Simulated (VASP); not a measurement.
# PbS (F-43m) in VASP: notebook

Runs on PbS. Level: PBE. Tasks: G0W0 quasiparticle levels.

Everything below comes from runs of VASP 6.6.1. Logs are shortened: lines on timing, memory, paths and dates and some standing lists are left out, and cuts for length are marked.

## (1) The cell of the first run

Symmetry: F-43m, No. 216, cubic system. The conventional cell has a = 6.602 Å, b = 6.602 Å, c = 6.602 Å, α = 90.00°, β = 90.00°, γ = 90.00°. Pb (site symmetry -43m) has 4 S at 2.86 Å within 3.8 Å. S (site symmetry -43m) has 4 Pb at 2.86 Å within 3.8 Å.

## (2) G0W0 quasiparticle levels, PBE

File POSCAR:

```
PbS
1.0
    0.0000000000      3.3009775035      3.3009775035
    3.3009775035      0.0000000000      3.3009775035
    3.3009775035      3.3009775035      0.0000000000
Pb S
1 1
Direct
    0.0000000000      0.0000000000      0.0000000000
    0.2500000000      0.2500000000      0.2500000000
```

File INCAR.step1:

```
ALGO = Normal ; EDIFF = 1E-8
ENCUT = 500 ; GGA = PE
ISMEAR = 0 ; LASPH = True
LCHARG = False ; LREAL = False
LWAVE = True ; NELM = 80
PREC = Accurate ; SIGMA = 0.01
```

File INCAR.step2:

```
ALGO = Exact ; EDIFF = 1E-8
ENCUT = 500 ; GGA = PE
ISMEAR = 0 ; ISTART = 1
LASPH = True ; LCHARG = False
LOPTICS = True ; LREAL = False
LWAVE = True ; NBANDS = 41
NELM = 1 ; PREC = Accurate
SIGMA = 0.01
```

File INCAR.step3:

```
ALGO = EVGW0 ; EDIFF = 1E-8
ENCUT = 500 ; ENCUTGW = 60
GGA = PE ; ISMEAR = 0
ISTART = 1 ; LASPH = True
LCHARG = False ; LREAL = False
LWAVE = False ; NBANDS = 41
NBANDSGW = 19 ; NELMGW = 1
NOMEGA = 48 ; PREC = Accurate
PRECFOCK = Fast ; SIGMA = 0.01
```

File KPOINTS:

```
k-points
0
Gamma
  2 2 2
```

Potentials or basis: VASP PAW PBE potentials, release 64 (Pb_d_GW, S_GW).

The run is started by

```
cat potpaw_PBE.64/Pb_d_GW/POTCAR potpaw_PBE.64/S_GW/POTCAR > POTCAR
cp INCAR.step1 INCAR
mpirun -np 1 vasp_std > vasp.out
cp INCAR.step2 INCAR
mpirun -np 1 vasp_std > vasp.out
cp INCAR.step3 INCAR
mpirun -np 1 vasp_std > vasp.out
```

OUTCAR:

```text
EDIFF = 1E-8
   ENCUT = 500
   ENCUTGW = 60
   GGA = PE
   ISMEAR = 0
   ISTART = 1
   LASPH = True
   LREAL = False
   NELMGW = 1
   PREC = Accurate
   PRECFOCK = Fast

 ion  position               nearest neighbor table
   1  0.000  0.000  0.000-
   2  0.250  0.250  0.250-

  LATTYP: Found a face centered cubic cell.
 ALAT       =     6.6019550070

  Lattice vectors:

 A1 = (   0.0000000000,   3.3009775035,   3.3009775035)
 A2 = (   3.3009775035,   0.0000000000,   3.3009775035)
 A3 = (   3.3009775035,   3.3009775035,   0.0000000000)

Analysis of symmetry for initial positions (statically):
=====================================================================
 Subroutine PRICEL returns:
 Original cell was already a primitive cell.

 Routine SETGRP: Setting up the symmetry group for a
 face centered cubic supercell.

 Subroutine GETGRP returns: Found 24 space group operations
 (whereof 24 operations were pure point group operations)
 out of a pool of 48 trial point group operations.

The static configuration has the point symmetry T_d .

Analysis of symmetry for dynamics (positions and initial velocities):
=====================================================================
 Subroutine PRICEL returns:
 Original cell was already a primitive cell.

 Routine SETGRP: Setting up the symmetry group for a
 face centered cubic supercell.

 Subroutine GETGRP returns: Found 24 space group operations
 (whereof 24 operations were pure point group operations)
 out of a pool of 48 trial point group operations.

The dynamic configuration has the point symmetry T_d .

 Subroutine INISYM returns: Found 24 space group operations
 (whereof 24 operations are pure point group operations),
 and found     1 'primitive' translations

----------------------------------------------------------------------------------------

                                     Primitive cell

  volume of cell :      71.9379

  direct lattice vectors                    reciprocal lattice vectors
     0.000000000  3.300977503  3.300977503    -0.151470284  0.151470284  0.151470284
     3.300977503  0.000000000  3.300977503     0.151470284 -0.151470284  0.151470284
     3.300977503  3.300977503  0.000000000     0.151470284  0.151470284 -0.151470284

  length of vectors
     4.668287155  4.668287155  4.668287155     0.262354228  0.262354228  0.262354228

  position of ions in fractional coordinates (direct lattice)
     0.000000000  0.000000000  0.000000000
     0.250000000  0.250000000  0.250000000

  ion indices of the primitive-cell ions
   primitive index   ion index
                 1           1
                 2           2

----------------------------------------------------------------------------------------

 KPOINTS: k-points

Automatic generation of k-mesh.
 Grid dimensions read from file:
 generate k-points for:    2    2    2

 Generating k-lattice:

  Cartesian coordinates                     Fractional coordinates (reciprocal lattice)
    -0.075735142  0.075735142  0.075735142     0.500000000  0.000000000  0.000000000
     0.075735142 -0.075735142  0.075735142     0.000000000  0.500000000  0.000000000
     0.075735142  0.075735142 -0.075735142     0.000000000  0.000000000  0.500000000

  Length of vectors
     0.131177114  0.131177114  0.131177114

  Shift w.r.t. Gamma in fractional coordinates (k-lattice)
     0.000000000  0.000000000  0.000000000

 Subroutine IBZKPT returns following result:
 ===========================================

 Found      3 irreducible k-points:

 Following reciprocal coordinates:
            Coordinates               Weight
  0.000000  0.000000  0.000000      1.000000
  0.500000  0.000000  0.000000      4.000000
  0.500000  0.500000  0.000000      3.000000
   k-points           NKPTS =      3   k-points in BZ     NKDIM =      8   number of bands    NBANDS=     41
   number of dos      NEDOS =    301   number of ions     NIONS =      2
   total plane-waves  NPLWV =  46656
   dimension x,y,z NGX =    36 NGY =   36 NGZ =   36
   dimension x,y,z NGXF=    72 NGYF=   72 NGZF=   72
   ions per type =               1   1
   NGX,Y,Z   is equivalent  to a cutoff of  12.82, 12.82, 12.82 a.u.
   NGXF,Y,Z  is equivalent  to a cutoff of  25.64, 25.64, 25.64 a.u.
 SYSTEM =  unknown system
   PREC   = accura    normal or accurate (medium, high low for compatibility)
   ISTART =      1    job   : 0-new  1-cont  2-samecut
   ICHARG =      0    charge: 1-file 2-atom 10-const
   ISPIN  =      1    spin polarized calculation?
   LNONCOLLINEAR =      F non collinear calculations
   LSORBIT =      F    spin-orbit coupling
   LASPH  =      T    aspherical Exc in radial PAW
   ENCUT  =  500.0 eV  36.75 Ry    6.06 a.u.   8.51  8.51  8.51*2*pi/ulx,y,z
   NELM   =     60;   NELMIN=  2; NELMDL=  0     # of ELM steps
   EDIFF  = 0.1E-07   stopping-criterion for ELM
   LREAL  =      F    real-space projection
   EDIFFG = 0.1E-06   stopping-criterion for IOM
   NSW    =      0    number of steps for IOM
   IBRION =     -1    ionic relax: 0-MD 1-quasi-New 2-CG
   NFREE  =      0    steps in history (QN), initial steepest desc. (CG)
   ISIF   =      0    stress and relaxation
   ISYM   =      3    0-nonsym 1-usesym 2-fastsym
   POTIM  = 0.5000    time-step for ionic-motion
   TEBEG  =    0.0;   TEEND  =   0.0 temperature during run
   PSTRESS=    0.0 pullay stress
   NELECT =      22.0000    total number of electrons
   NUPDOWN=      -1.0000    fix difference up-down
   EMIN   =  10.00;   EMAX   =-10.00  energy-range for DOS
   EFERMI =   0.00;   METHOD = LEGACY
   ISMEAR =     0;   SIGMA  =   0.01  broadening in eV -4-tet -1-fermi 0-gaus
   EFERMI_NEDOS =   21; number of points for ismear=-14 and -15
   IALGO  =     38    algorithm
   IMIX   =      4    mixing-type and parameters
     AMIX     =   0.40;   BMIX     =  1.00
     AMIX_MAG =   1.60;   BMIX_MAG =  1.00
  volume/ion in A,a.u.               =      35.97       242.73
  Fermi-wavevector in a.u.,A,eV,Ry     =   1.102969  2.084308 16.552029  1.216540
  Thomas-Fermi vector in A             =   2.239420
   LORBIT       =      0    0 simple, 1 ext, 2 COOP (PROOUT), +10 PAW based schemes
   GGA     = PE    functional components
   LHFCALC =     T    Hartree Fock is set to
   PRECFOCK=fast      Normal, Fast or Accurate (Low or Medium for compatibility)
   ENCUT4O =  -1.0   cutoff for four orbital integrals eV
   NKREDX  =     1    reduce k-point grid by
   NKREDY  =     1    reduce k-point grid by
   NKREDZ  =     1    reduce k-point grid by
   AEXX    =    1.0000 exact exchange contribution
   HFSCREEN=    0.0000 screening length (either q_TF or 0.3 A-1)
   HFSCREENC=   0.0000 screening length for correlation (either q_TF or 0.3 A-1)
   ENCUTFOCK=  -1.0 apply spherical cutoff to Coloumb kernel
   IVDW    =     0    specifies the selected vdW correction
   LEPSILON=     F    determine dielectric tensor
   LRPA    =     F    only Hartree local field effects (RPA)
   LRPAFORCE           =     F    calculate RPA forces
   ENCUTGW             =  60.0    cutoff for response function in eV
   ENCUTGWSOFT         =  48.0    soft cutoff for Coulomb kernel in GW response function in eV
   ENCUTLF             =  -1.0    cutoff for local field effects
   NELMGW              =     1    number of iterations in solving QP/BSE equation
   NELMHF              =     1    number of iterations in the inner HF iteration
   NKREDLFX            =     1    NKREDLFY  =   1   NKREDLFZ  =   1
 non-spin polarized calculation
 Gauss-broadening in eV      SIGMA  =   0.01
  energy-cutoff  :      500.00
  volume of cell :       71.94
 maximum number of plane-waves:      1850
 NGX is ok and might be reduce to    36
  NGX = 20; NGY = 20; NGZ = 20
   NGX = 17   NGY = 17   NGZ = 17
 maximum number of plane-waves:        80
 NGX is ok and might be reduce to    14

 QP shifts <psi_nk| G(iteration)W_0 |psi_nk>: iteration 1
 for sc-GW calculations column KS-energies equals QP-energies in previous step
 and V_xc(KS)=  KS-energies - (<T + V_ion + V_H > + <T+V_H+V_ion>^1  + <V_x>^1)

 k-point   1 :       0.0000    0.0000    0.0000
  band No.  KS-energies  QP-energies   sigma(KS)   V_xc(KS)     V^pw_x(r,r')   Z            occupation Imag(sigma)

      1    -137.9328    -166.5297     -30.5114       5.4456     -36.1871       0.7953       2.0000       1.1881
      2     -15.2557     -24.2176     -20.8270      -9.8747     -25.3418       0.8183       2.0000       1.1548
      3     -15.2557     -24.2176     -20.8270      -9.8747     -25.3418       0.8183       2.0000       1.1548
      4     -15.2557     -24.2176     -20.8270      -9.8747     -25.3418       0.8183       2.0000       1.1548
      5     -15.2186     -24.1987     -20.8396      -9.8508     -25.3135       0.8172       2.0000       1.1169
      6     -15.2186     -24.1987     -20.8396      -9.8508     -25.3135       0.8172       2.0000       1.1169
[... 11 lines left out ...]
     18      11.0056      11.9089      -5.1474      -6.1815      -1.9195       0.8735       0.0000      -0.9505
     19      11.0056      11.9089      -5.1474      -6.1815      -1.9195       0.8735       0.0000      -0.9505

 k-point   2 :       0.5000    0.0000    0.0000
  band No.  KS-energies  QP-energies   sigma(KS)   V_xc(KS)     V^pw_x(r,r')   Z            occupation Imag(sigma)

      1    -137.9329    -166.6155     -30.5114       5.4453     -36.1871       0.7977       2.0000       1.1881
      2     -15.2867     -24.1229     -20.7226      -9.9163     -25.2944       0.8177       2.0000       1.1945
      3     -15.2456     -24.2081     -20.8381      -9.8719     -25.3415       0.8173       2.0000       1.1458
      4     -15.2456     -24.2081     -20.8381      -9.8719     -25.3415       0.8173       2.0000       1.1458
      5     -15.2141     -24.1746     -20.8489      -9.8554     -25.3260       0.8151       2.0000       1.1166
      6     -15.2141     -24.1746     -20.8489      -9.8554     -25.3260       0.8151       2.0000       1.1166
[... 11 lines left out ...]
     18      10.1585      11.4964      -6.7596      -8.3200      -3.5991       0.8574       0.0000      -0.8980
     19      11.7713      13.3017      -6.9559      -8.7364      -3.6786       0.8595       0.0000      -0.9806

 k-point   3 :       0.5000    0.5000    0.0000
  band No.  KS-energies  QP-energies   sigma(KS)   V_xc(KS)     V^pw_x(r,r')   Z            occupation Imag(sigma)

      1    -137.9325    -166.5395     -30.5114       5.4480     -36.1869       0.7955       2.0000       1.1881
      2     -15.3107     -24.1169     -20.6818      -9.9251     -25.2731       0.8187       2.0000       1.2133
      3     -15.2281     -24.1895     -20.8499      -9.8680     -25.3445       0.8160       2.0000       1.1327
      4     -15.2281     -24.1895     -20.8499      -9.8680     -25.3445       0.8160       2.0000       1.1327
      5     -15.2281     -24.1895     -20.8499      -9.8680     -25.3445       0.8160       2.0000       1.1327
      6     -15.2092     -24.1600     -20.8526      -9.8533     -25.3249       0.8138       2.0000       1.1132
[... 11 lines left out ...]
     18      11.5162      13.1720      -7.0894      -9.0245      -3.9196       0.8556       0.0000      -0.8950
     19      11.5162      13.1720      -7.0894      -9.0245      -3.9196       0.8556       0.0000      -0.8950
```

Run time: 47 s. Hardware: 1 thread of Intel Xeon 6975P-C (Granite Rapids), shared host; peak memory 0.65 GiB.

Results:

```yaml
Band_gap_on_the_k_mesh_mean-field_level: 1.30 eV, direct
Quasiparticle_gap: 2.65 eV
Least_direct_quasiparticle_gap: 2.65 eV
```

Mean-field levels at points of the mesh, in eV from the valence-band top:
```tsv
k point	band 8	band 9	band 10	band 11	band 12	band 13	band 14	band 15
(0.00, 0.00, 0.00)	-5.48	-1.25	-1.25	-1.25	2.97	2.97	2.97	5.75
(0.50, 0.00, 0.00)	-7.24	-1.76	-1.76	-1.45	3.68	3.68	4.08	7.53
(0.50, 0.50, 0.00)	-7.64	-2.45	-2.45	0.00	1.30	5.57	5.57	6.40
```

Caveat: the k points lie up to 0.82 Å⁻¹ apart; screening cutoff and mesh are small and nothing is extrapolated, so the quasiparticle values aren't converged; spin-orbit coupling is left out, which moves the levels of the heavy elements. A k mesh can miss the band edges.

## (3) G0W0 quasiparticle levels, PBE

POSCAR is that of step 2.

File INCAR.step1:

```
SYSTEM = PbS
PREC     = Accurate       ! precision mode
ENCUT    = 500            ! plane-wave cutoff, eV
EDIFF    = 1E-8           ! SCF threshold, eV
ISMEAR   = 0              ! smearing method
SIGMA    = 0.01           ! smearing width, eV
LREAL    = .False.        ! projectors in reciprocal space
LASPH    = .True.         ! aspherical terms in the spheres
NELM     = 100            ! most SCF steps
ALGO     = Normal         ! electronic algorithm
LWAVE    = .True.         ! write WAVECAR
LCHARG   = .False.        ! write CHGCAR
GGA      = PE             ! functional
```

File INCAR.step2:

```
SYSTEM = PbS
PREC     = Accurate       ! precision mode
ENCUT    = 500            ! plane-wave cutoff, eV
EDIFF    = 1E-8           ! SCF threshold, eV
ISMEAR   = 0              ! smearing method
SIGMA    = 0.01           ! smearing width, eV
LREAL    = .False.        ! projectors in reciprocal space
LASPH    = .True.         ! aspherical terms in the spheres
NELM     = 1              ! most SCF steps
ALGO     = Exact          ! electronic algorithm
LWAVE    = .True.         ! write WAVECAR
LCHARG   = .False.        ! write CHGCAR
GGA      = PE             ! functional
NBANDS   = 71             ! bands
LOPTICS  = .True.         ! frequency-dependent dielectric function
ISTART   = 1
```

File INCAR.step3:

```
SYSTEM = PbS
PREC     = Accurate       ! precision mode
ENCUT    = 500            ! plane-wave cutoff, eV
EDIFF    = 1E-8           ! SCF threshold, eV
ISMEAR   = 0              ! smearing method
SIGMA    = 0.01           ! smearing width, eV
LREAL    = .False.        ! projectors in reciprocal space
LASPH    = .True.         ! aspherical terms in the spheres
ALGO     = EVGW0          ! electronic algorithm
LWAVE    = .False.        ! write WAVECAR
LCHARG   = .False.        ! write CHGCAR
GGA      = PE             ! functional
NELMGW   = 1            
NBANDS   = 71             ! bands
ENCUTGW  = 80.0           ! cutoff of the response function
NOMEGA   = 48             ! frequency points
PRECFOCK = Fast         
ISTART   = 1            
NBANDSGW = 19
```

File KPOINTS:

```
regular mesh
0
Gamma
  2 2 2
  0 0 0
```

Potentials or basis: VASP PAW PBE potentials, release 64 (Pb_d_GW, S_GW).

The run is started by

```
cat potpaw_PBE.64/Pb_d_GW/POTCAR potpaw_PBE.64/S_GW/POTCAR > POTCAR
cp INCAR.step1 INCAR
mpirun -np 1 vasp_std > vasp.out
cp INCAR.step2 INCAR
mpirun -np 1 vasp_std > vasp.out
cp INCAR.step3 INCAR
mpirun -np 1 vasp_std > vasp.out
```

OUTCAR:

```text
SYSTEM = PbS
   PREC = Accurate
   ENCUT = 500
   EDIFF = 1E-8
   ISMEAR = 0
   LREAL = .False.
   LASPH = .True.
   GGA = PE
   NELMGW = 1
   ENCUTGW = 80.0
   PRECFOCK = Fast
   ISTART = 1

 ion  position               nearest neighbor table
   1  0.000  0.000  0.000-
   2  0.250  0.250  0.250-

  LATTYP: Found a face centered cubic cell.
 ALAT       =     6.6019550070

  Lattice vectors:

 A1 = (   0.0000000000,   3.3009775035,   3.3009775035)
 A2 = (   3.3009775035,   0.0000000000,   3.3009775035)
 A3 = (   3.3009775035,   3.3009775035,   0.0000000000)

Analysis of symmetry for initial positions (statically):
=====================================================================
 Subroutine PRICEL returns:
 Original cell was already a primitive cell.

 Routine SETGRP: Setting up the symmetry group for a
 face centered cubic supercell.

 Subroutine GETGRP returns: Found 24 space group operations
 (whereof 24 operations were pure point group operations)
 out of a pool of 48 trial point group operations.

[... 113 lines left out ...]
  volume/ion in A,a.u.               =      35.97       242.73
  Fermi-wavevector in a.u.,A,eV,Ry     =   1.102969  2.084308 16.552029  1.216540
  Thomas-Fermi vector in A             =   2.239420
   LORBIT       =      0    0 simple, 1 ext, 2 COOP (PROOUT), +10 PAW based schemes
   GGA     = PE    functional components
   LHFCALC =     T    Hartree Fock is set to
   PRECFOCK=fast      Normal, Fast or Accurate (Low or Medium for compatibility)
   ENCUT4O =  -1.0   cutoff for four orbital integrals eV
   NKREDX  =     1    reduce k-point grid by
   NKREDY  =     1    reduce k-point grid by
   NKREDZ  =     1    reduce k-point grid by
   AEXX    =    1.0000 exact exchange contribution
   HFSCREEN=    0.0000 screening length (either q_TF or 0.3 A-1)
   HFSCREENC=   0.0000 screening length for correlation (either q_TF or 0.3 A-1)
   ENCUTFOCK=  -1.0 apply spherical cutoff to Coloumb kernel
   IVDW    =     0    specifies the selected vdW correction
   LEPSILON=     F    determine dielectric tensor
   LRPA    =     F    only Hartree local field effects (RPA)
   LRPAFORCE           =     F    calculate RPA forces
   ENCUTGW             =  80.0    cutoff for response function in eV
   ENCUTGWSOFT         =  64.0    soft cutoff for Coulomb kernel in GW response function in eV
   ENCUTLF             =  -1.0    cutoff for local field effects
   NELMGW              =     1    number of iterations in solving QP/BSE equation
   NELMHF              =     1    number of iterations in the inner HF iteration
   NKREDLFX            =     1    NKREDLFY  =   1   NKREDLFZ  =   1
 non-spin polarized calculation
 Gauss-broadening in eV      SIGMA  =   0.01
  energy-cutoff  :      500.00
  volume of cell :       71.94
 maximum number of plane-waves:      1850
 NGX is ok and might be reduce to    36
  NGX = 20; NGY = 20; NGZ = 20
   NGX = 17   NGY = 17   NGZ = 17
 maximum number of plane-waves:       120
 NGX is ok and might be reduce to    14

 QP shifts <psi_nk| G(iteration)W_0 |psi_nk>: iteration 1
 for sc-GW calculations column KS-energies equals QP-energies in previous step
 and V_xc(KS)=  KS-energies - (<T + V_ion + V_H > + <T+V_H+V_ion>^1  + <V_x>^1)

 k-point   1 :       0.0000    0.0000    0.0000
  band No.  KS-energies  QP-energies   sigma(KS)   V_xc(KS)     V^pw_x(r,r')   Z            occupation Imag(sigma)

      1    -137.9328    -165.9583     -29.8581       5.4456     -36.1871       0.7938       2.0000       1.1815
      2     -15.2557     -24.2713     -20.9179      -9.8747     -25.3418       0.8164       2.0000       1.1209
      3     -15.2557     -24.2713     -20.9179      -9.8747     -25.3418       0.8164       2.0000       1.1209
      4     -15.2557     -24.2713     -20.9179      -9.8747     -25.3418       0.8164       2.0000       1.1209
      5     -15.2186     -24.2573     -20.9323      -9.8508     -25.3135       0.8156       2.0000       1.0853
      6     -15.2186     -24.2573     -20.9323      -9.8508     -25.3135       0.8156       2.0000       1.0853
[... 44 lines left out ...]
      5     -15.2281     -24.2444     -20.9409      -9.8680     -25.3445       0.8143       2.0000       1.1000
      6     -15.2092     -24.2202     -20.9471      -9.8533     -25.3249       0.8123       2.0000       1.0818
[... 11 lines left out ...]
     18      11.5162      12.8121      -7.5015      -9.0245      -3.9196       0.8509       0.0000      -0.9084
     19      11.5162      12.8121      -7.5015      -9.0245      -3.9196       0.8509       0.0000      -0.9084
```

Run time: 2 min. Hardware: 1 thread of Intel Xeon 8259CL, shared host; peak memory 0.66 GiB.

Results:

- Band gap on the k mesh, mean-field level: 1.30 eV, direct
- Quasiparticle gap: 2.72 eV
- Least direct quasiparticle gap: 2.72 eV

Caveat: the k points lie up to 0.82 Å⁻¹ apart; screening cutoff and mesh are small and nothing is extrapolated, so the quasiparticle values aren't converged; spin-orbit coupling is left out, which moves the levels of the heavy elements.

A second look at the settings:

The output of the VASP runs behind these results holds a warning:

```
Automatic setting of frequency mesh for GW failed. Frequency mesh
properly not suitable for determining QP energies. Consider
increasing number of kpoints.
```

The frequency grid is too coarse. The warning speaks of k-points, but it appears when OMEGAMAX/NOMEGA is more than about half the Kohn–Sham gap, and a denser frequency grid ends it on the same k mesh.

The runs in the next table were repeated with the change shown and all else as before, and then once more to test whether that is enough. The warning no longer appears.

| run | change | quantity | first run | second run | third run |
| --- | --- | --- | --- | --- | --- |
| PbS, PBE, 2×2×2 mesh, NBANDS 41, ENCUTGW 60 | NOMEGA 48 → 96, OMEGAMAX default → 30, then NOMEGA 192 | quasiparticle gap (eV) | 2.65 | 1.79 | 1.77 |
| PbS, PBE, 2×2×2 mesh, NBANDS 71, ENCUTGW 80 | NOMEGA 48 → 96, OMEGAMAX default → 30, then NOMEGA 192 | quasiparticle gap (eV) | 2.72 | 1.86 | 1.86 |

The first change moves the values by up to 0.86 eV, and the next by up to 0.02 eV, which is a guide to the uncertainty that this setting still leaves. The k mesh, the bands and the response cutoff are unchanged, so this says nothing about their convergence.

All runs used VASP 6.6.1, the later ones in a build with local bug fixes that don't change this comparison. The second runs took 43 s to 54 s each on one core of an Intel Xeon, on a shared host.
